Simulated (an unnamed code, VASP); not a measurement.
# Cs2CoAgF6: VASP beside the unnamed code, part 2 of 2

Wanted: the spread between two codes on one cell, functional and k mesh. The cell is taken from a series of runs on this material, whose earlier steps may have relaxed, scaled, displaced or heated it; both programs get it as it stands.

VASP 6.6.1 and the unnamed code.

So far: The structure; the unnamed code: G0W0 gap, PBE, DFT+U.

In doubt: one-shot GW on d or f shells is unsure (step 2), so the values of those runs are not to be relied on.

**3. VASP: G0W0 gap, PBE, DFT+U**

Level of this step: G0W0 on PBE+U, no spin polarisation; plane waves and PAW (Cs_sv_GW, Co_sv_GW, Ag_sv_GW, F_GW) (VASP).

The same cell, functional and mesh now go to VASP, with its own data sets.

Lines of VASP's logs that name or quote its potential files are left out.

The run reads the wave functions of an earlier VASP run, which isn't shown here.

Input file INCAR:

```
SYSTEM = Cs2CoAgF6
PREC = Accurate
ENCUT = 520
ISMEAR = 0
SIGMA = 0.01
LREAL = .FALSE.
GGA = PE
NBANDS = 794
LASPH = .TRUE.
LMAXMIX = 4
ALGO = EVGW0
NELMGW = 1
ENCUTGW = 150
NOMEGA = 64
PRECFOCK = Fast
NBANDSGW = 56
LWAVE = .FALSE.
LCHARG = .FALSE.
```

Input file POSCAR:

```
Cs2CoAgF6
1.0
    0.0000000000      4.4729692616      4.4729692616
    4.4729692616      0.0000000000      4.4729692616
    4.4729692616      4.4729692616      0.0000000000
Cs Co Ag F
2 1 1 6
Direct
    0.2500000000      0.2500000000      0.2500000000
    0.7500000000      0.7500000000      0.7500000000
    0.0000000000      0.0000000000      0.0000000000
    0.5000000000      0.5000000000      0.5000000000
    0.2127514160      0.2127514160      0.7872485840
    0.2127514160      0.7872485840      0.7872485840
    0.7872485840      0.7872485840      0.2127514160
    0.2127514160      0.7872485840      0.2127514160
    0.7872485840      0.2127514160      0.7872485840
    0.7872485840      0.2127514160      0.2127514160
```

Input file KPOINTS:

```
Automatic mesh
0
Gamma
2 2 2
0 0 0
```

Potentials, in the order of the species: Cs_sv_GW, Co_sv_GW, Ag_sv_GW and F_GW (PBE family, release 64).

Launch:

```bash
$ export OMP_NUM_THREADS=3
$ mpirun -np 1 vasp_std
```

Numbers of over 12 decimals in the logs are rounded to 6 here.

What it wrote:

```text
[banner, memory and clock lines left out]
running    1 mpi-ranks, on    1 nodes
 distrk:  each k-point on    1 cores,    1 groups
 distr:  one band on    1 cores,    1 groups
 Offloading initialized ...    1 GPUs detected
 POSCAR found type information on POSCAR CsCoAgF
 POSCAR found :  4 types and      10 ions
|                                                                             |
|           W    W    AA    RRRRR   N    N  II  N    N   GGGG   !!!           |
|           W    W   A  A   R    R  NN   N  II  NN   N  G    G  !!!           |
|           W    W  A    A  R    R  N N  N  II  N N  N  G       !!!           |
|           W WW W  AAAAAA  RRRRR   N  N N  II  N  N N  G  GGG   !            |
|           WW  WW  A    A  R   R   N   NN  II  N   NN  G    G                |
|           W    W  A    A  R    R  N    N  II  N    N   GGGG   !!!           |
|                                                                             |
|     The default for ENCUTGWSOFT is different in this version of VASP.       |
|     please manually set ENCUTGWSOFT =150 in the INCAR file.                 |
|                                                                             |

 LDA part: xc-table for (Slater+PW92), standard interpolation
 found WAVECAR, reading the header
 POSCAR, INCAR and KPOINTS ok, starting setup
 FFT: planning ... GRIDC
 FFT: planning ... GRID_SOFT
 FFT: planning ... GRID
 reading WAVECAR
 the WAVECAR file was read successfully
 initial charge from wavefunction

 The Fermi energy was updated, please check that it is located mid-gap
 values below the HOMO (VB) or above the LUMO (CB) will cause erroneous energies
 E-fermi :   2.2115

 calculate exact exchange contribution
 the WAVEDER file was read successfully
|                                                                             |
|           W    W    AA    RRRRR   N    N  II  N    N   GGGG   !!!           |
|           W    W   A  A   R    R  NN   N  II  NN   N  G    G  !!!           |
|           W    W  A    A  R    R  N N  N  II  N N  N  G       !!!           |
|           W WW W  AAAAAA  RRRRR   N  N N  II  N  N N  G  GGG   !            |
|           WW  WW  A    A  R   R   N   NN  II  N   NN  G    G                |
|           W    W  A    A  R    R  N    N  II  N    N   GGGG   !!!           |
|                                                                             |
|     Automatic setting of frequency mesh for GW failed. Frequency mesh       |
|     properly not suitable for determining QP energies. Consider             |
|     increasing number of kpoints.                                           |
|                                                                             |

energies w=
    0.000    0.000    1.032    0.000    2.063    0.000    3.088    0.000
    4.108    0.000    5.118    0.000    6.119    0.000    7.109    0.000
    8.087    0.000    9.052    0.000   10.003    0.000   10.942    0.000
   11.869    0.000   12.783    0.000   13.685    0.000   14.577    0.000
   15.459    0.000   16.333    0.000   17.201    0.000   18.063    0.000
   18.921    0.000   19.777    0.000   20.633    0.000   21.491    0.000
   22.352    0.000   23.218    0.000   24.093    0.000   24.978    0.000
   25.875    0.000   26.789    0.000   27.720    0.000   28.674    0.000
   29.652    0.000   30.660    0.000   31.700    0.000   32.779    0.000
   33.901    0.000   35.071    0.000   36.298    0.000   37.589    0.000
   38.952    0.000   40.398    0.000   41.938    0.000   43.586    0.000
   45.359    0.000   47.276    0.000   49.361    0.000   51.641    0.000
   54.150    0.000   56.931    0.000   60.035    0.000   63.529    0.000
   67.496    0.000   72.046    0.000   77.322    0.000   83.518    0.000
   90.901    0.000   99.850    0.000  110.920    0.000  124.962    0.000
  143.341    0.000  168.407    0.000  204.561    0.000  261.142    0.000
 responsefunction array rank=     754
 LDA part: xc-table for (Slater+PW92), standard interpolation

 allocating  64 responsefunctions rank=   754
 shmem allocating  64 responsefunctions rank=   754
 response function shared by NCSHMEM nodes    1
 Doing            64  frequencies on each core in blocks of            64
NQ=   1    0.0000    0.0000    0.0000,
|.........|.........|.........|.........|.........|.........|.........|.........
 performed        839000 updates of chi_q(r,r)
 total number of BLAS operations       3530.99 Gflops
NQ=   2    0.5000    0.0000    0.0000,
|.........|.........|.........|.........|.........|.........|.........|.........
 performed       2123000 updates of chi_q(r,r)
 total number of BLAS operations       9372.39 Gflops
NQ=   3    0.5000    0.5000    0.0000,
|.........|.........|.........|.........|.........|.........|.........|.........
 performed       3318000 updates of chi_q(r,r)
 total number of BLAS operations      14609.30 Gflops
 resolving degeneracies of screened two electron integrals

 calculate QP shifts <psi_nk| G(iteration)W_0 |psi_nk>: iteration 1
 entering main loop
```

From OUTCAR (step 3):

```text
ion  position               nearest neighbor table
   1  0.250  0.250  0.250-
   2  0.750  0.750  0.750-
   3  0.000  0.000  0.000-   5 1.90   6 1.90   7 1.90   8 1.90   9 1.90  10 1.90
   4  0.500  0.500  0.500-
   5  0.213  0.213  0.787-   3 1.90
   6  0.213  0.787  0.787-   3 1.90
   7  0.787  0.787  0.213-   3 1.90
   8  0.213  0.787  0.213-   3 1.90
   9  0.787  0.213  0.787-   3 1.90
  10  0.787  0.213  0.213-   3 1.90

  LATTYP: Found a face centered cubic cell.
 ALAT       =     8.9459385232

 Subroutine GETGRP returns: Found 48 space group operations
 (whereof 48 operations were pure point group operations)

The static configuration has the point symmetry O_h .

 Found      3 irreducible k-points:

   k-points           NKPTS =      3   k-points in BZ     NKDIM =      8   number of bands    NBANDS=    794

   dimension x,y,z NGX =    48 NGY =   48 NGZ =   48
   dimension x,y,z NGXF=    96 NGYF=   96 NGZF=   96

   ENCUT  =  520.0 eV  38.22 Ry    6.18 a.u.  11.76 11.76 11.76*2*pi/ulx,y,z

   NELECT =      96.0000    total number of electrons

  energy-cutoff  :      520.00
  volume of cell :      178.99
      direct lattice vectors                 reciprocal lattice vectors
     0.000000000  4.472969262  4.472969262    -0.111782570  0.111782570  0.111782570
     4.472969262  0.000000000  4.472969262     0.111782570 -0.111782570  0.111782570
     4.472969262  4.472969262  0.000000000     0.111782570  0.111782570 -0.111782570

 k-points in reciprocal lattice and weights: Automatic mesh
   0.00000000  0.00000000  0.00000000       0.125
   0.50000000  0.00000000  0.00000000       0.500
   0.50000000  0.50000000  0.00000000       0.375

 E-fermi :   2.2115

 QP shifts <psi_nk| G(iteration)W_0 |psi_nk>: iteration 1
 for sc-GW calculations column KS-energies equals QP-energies in previous step
 and V_xc(KS)=  KS-energies - (<T + V_ion + V_H > + <T+V_H+V_ion>^1  + <V_x>^1)
 k-point   1 :       0.0000    0.0000    0.0000
  band No.  KS-energies  QP-energies   sigma(KS)   V_xc(KS)     V^pw_x(r,r')   Z            occupation Imag(sigma)
    ...
     45      -0.4320      -1.7239     -26.9138     -25.2291     -30.6065       0.7668       2.0000       0.5064
     46       1.7742       0.7364     -29.6003     -28.1183     -37.1965       0.7002       2.0000       0.7702
     47       1.7742       0.7364     -29.6003     -28.1183     -37.1965       0.7002       2.0000       0.7702
     48       1.7742       0.7364     -29.6003     -28.1183     -37.1965       0.7002       2.0000       0.7702
     49       3.4685       5.5376     -25.1228     -28.0403     -19.9606       0.7092       0.0000      -0.5269
     50       3.4685       5.5376     -25.1228     -28.0403     -19.9606       0.7092       0.0000      -0.5269
     51       4.2538       5.2592     -10.0286     -11.2363      -6.2187       0.8326       0.0000      -0.3035
     52       7.8812       8.8296      -8.1951      -9.3158      -4.6517       0.8463       0.0000      -0.3088
    ...

 k-point   2 :       0.5000    0.0000    0.0000
  band No.  KS-energies  QP-energies   sigma(KS)   V_xc(KS)     V^pw_x(r,r')   Z            occupation Imag(sigma)
    ...
     45       0.0603      -1.3096     -26.7016     -24.9081     -31.0479       0.7638       2.0000       0.4749
     46       1.6977       0.6827     -29.5686     -28.1042     -37.2892       0.6931       2.0000       0.7966
     47       1.7411       0.7170     -29.6058     -28.1343     -37.2823       0.6960       2.0000       0.7836
     48       1.7411       0.7170     -29.6058     -28.1343     -37.2823       0.6960       2.0000       0.7836
     49       3.1988       5.2897     -24.3875     -27.3383     -18.8838       0.7086       0.0000      -0.5188
     50       3.1988       5.2897     -24.3875     -27.3383     -18.8838       0.7086       0.0000      -0.5188
     51       5.0780       6.2219     -11.4177     -12.8071      -7.6721       0.8233       0.0000      -0.3431
     52       8.1411       9.0928      -8.9697     -10.0982      -5.3066       0.8434       0.0000      -0.3236
    ...

 k-point   3 :       0.5000    0.5000    0.0000
  band No.  KS-energies  QP-energies   sigma(KS)   V_xc(KS)     V^pw_x(r,r')   Z            occupation Imag(sigma)
    ...
     45      -0.2595      -1.8643     -26.0077     -23.8655     -31.1686       0.7492       2.0000       0.5470
     46       1.6963       0.6810     -29.5465     -28.0812     -37.2275       0.6930       2.0000       0.7926
     47       1.7541       0.7307     -29.7404     -28.2720     -37.4640       0.6970       2.0000       0.7861
     48       1.7541       0.7307     -29.7404     -28.2720     -37.4640       0.6970       2.0000       0.7861
     49       2.6488       4.5340     -21.1370     -23.7174     -15.7607       0.7306       0.0000      -0.4383
     50       3.4734       5.5430     -25.1552     -28.0792     -19.9858       0.7078       0.0000      -0.5282
     51       5.7249       7.2752     -14.8745     -16.8137     -10.6468       0.7995       0.0000      -0.5037
     52       7.8800       8.8445      -9.0662     -10.2121      -5.7582       0.8417       0.0000      -0.3006
    ...
```

This run has no spin polarisation, so a moment on Co, if there is one, isn't seen.

**4. Comparison**

Known differences besides the potentials themselves: U acts on the PAW sphere in VASP and on atomic orbitals in the unnamed code, so only states and trends compare; fixed occupations in the unnamed code, narrow Gaussian smearing in VASP; the cutoff is 420 eV in the unnamed code and 520 eV in VASP; the unnamed code integrates over frequency by contour deformation, VASP on a grid of NOMEGA points; the unnamed code's G0W0 levels solve the quasiparticle equation, VASP's are linearised. Total energies have different zeros and are not compared.

The two programs side by side:

| quantity | unnamed code | VASP | difference |
| --- | --- | --- | --- |
| G0W0 gap on the mesh (eV) | 3.18 | 3.80 | -0.62 |
| Kohn-Sham gap under it (eV) | 0.86 | 0.87 | -0.01 |

VASP's log warns that its frequency grid doesn't suit quasiparticle energies on this mesh.

**5. Summary of results**

```yaml
difference_in_g0w0_gap_on_the_mesh_g0w0_gap_pbe_dft_u: -0.62 eV
```

**Reading.** The difference in G0W0 gap on the mesh is -0.62 eV (G0W0 gap, PBE, DFT+U). Part of the difference in the G0W0 gap can come from VASP's linearised levels. How closely two codes agree says nothing of how well the functional describes the real material.

**Correction: the frequency grid was too coarse**

The log of VASP's run of step 3 holds a warning that should have been acted on:

```text
 -----------------------------------------------------------------------------
|                                                                             |
|           W    W    AA    RRRRR   N    N  II  N    N   GGGG   !!!           |
|           W    W   A  A   R    R  NN   N  II  NN   N  G    G  !!!           |
|           W    W  A    A  R    R  N N  N  II  N N  N  G       !!!           |
|           W WW W  AAAAAA  RRRRR   N  N N  II  N  N N  G  GGG   !            |
|           WW  WW  A    A  R   R   N   NN  II  N   NN  G    G                |
|           W    W  A    A  R    R  N    N  II  N    N   GGGG   !!!           |
|                                                                             |
|     Automatic setting of frequency mesh for GW failed. Frequency mesh       |
|     properly not suitable for determining QP energies. Consider             |
|     increasing number of kpoints.                                           |
|                                                                             |
 -----------------------------------------------------------------------------
```

With NOMEGA = 64 and the range left to VASP, the grid reaches 261 eV, and near 10 eV its points lie 0.95 eV apart. Its first step, 1.03 eV, is too large beside a starting gap of 0.87 eV. The warning suggests more k points, but the grid itself can be refined on the same mesh. Unless CSHIFT is set, fewer frequencies also mean a wider broadening of the response, and a wide broadening shifts the quasiparticle levels.

The cure is more frequencies, with the end of the grid's dense part (OMEGAMAX) set by hand. CSHIFT is fixed as well, or the broadening would change with every grid. After a fresh ground state and empty bands, the GW step runs with these changes:

```diff
-NBANDS = 794
+NBANDS = 798
-NOMEGA = 64
+NOMEGA = 1536
+MAXMEM = 1400
+OMEGAMAX = 30
+CSHIFT = 0.2
```

MAXMEM only caps each rank's memory. NBANDS is rounded up to a multiple of the ranks. Started by `mpirun -np 21 vasp_std`, it gives these band edges in OUTCAR:

```text
 k-point   1 :       0.0000    0.0000    0.0000
  band No.  KS-energies  QP-energies   sigma(KS)   V_xc(KS)     V^pw_x(r,r')   Z            occupation Imag(sigma)
    ...
     48       1.7742       1.0646     -29.2281     -28.1181     -37.1965       0.6393       2.0000       0.0928
    ...
 k-point   3 :       0.5000    0.5000    0.0000
  band No.  KS-energies  QP-energies   sigma(KS)   V_xc(KS)     V^pw_x(r,r')   Z            occupation Imag(sigma)
    ...
     49       2.6488       4.3077     -21.3390     -23.7173     -15.7607       0.6975       0.0000      -0.0716
```

The series that tests it:

| run | NOMEGA | OMEGAMAX (eV) | CSHIFT (eV) | spacing near 10 eV (eV) | grid warning | gap (eV) |
| --- | --- | --- | --- | --- | --- | --- |
| first run | 64 | default | default | 0.95 | yes | 3.798 |
| the same again | 64 | default | default | 0.95 | yes | 3.798 |
| test | 768 | 30 | 0.4 | 0.07 | no | 3.277 |
| test | 768 | 30 | 0.2 | 0.07 | no | 3.243 |
| rerun | 1536 | 30 | 0.2 | 0.04 | no | 3.243 |
| test | 1536 | 30 | 0.1 | 0.04 | no | 3.245 |

Doubling the grid from 768 to 1536 points moves the gap by under 1 meV, and the warning is gone. Halving the broadening from 0.4 to 0.2 eV moves it by 34 meV, and halving it again by 2 meV. So the frequency integration is now good to about 0.02 eV. The first run was on 1 × NVIDIA H100 80GB HBM3 (shared with other runs) with 1 MPI rank × 3 threads of AMD EPYC 7R13 (Zen 3), shared host. The new runs used another build of VASP 6.6.1, on 21 MPI ranks of AMD EPYC (Zen 4) in a virtual machine, shared host.

The quasiparticle gap on this mesh is 3.24 eV, not 3.80 eV: the first grid put it 0.55 eV (17 %) too high. The GW correction to the starting gap is +2.37 eV in place of +2.92 eV. The smallest direct gap goes from 3.80 to 3.24 eV. Anything else that rests on VASP's first quasiparticle levels still carries the first grid's error. The reruns keep the bands, response cutoff and k mesh of the first, so they say nothing about convergence in those.

Beside the unnamed code, whose run is unchanged:

| quantity (eV) | unnamed code | VASP, first | VASP, rerun | difference, first | difference, rerun |
| --- | --- | --- | --- | --- | --- |
| G0W0 gap | 3.18 | 3.80 | 3.24 | -0.62 | -0.06 |

The two programs' G0W0 gaps were 0.62 eV apart, and now are 0.06 eV apart. Most of the first difference came from VASP's frequency grid.

[Lines on the potential files, build, host, timing and source positions are cut from VASP's logs without a mark.]

[Logs are printed without paths, hosts, clocks, repeated set-up lines and the standing remarks that a program may print on its own settings, such as how far it seeks lower states.]

[Hosts, paths, dates, database ids (printed as entryN), source tags and the programs' standing remarks are cut or masked in the printed files.]
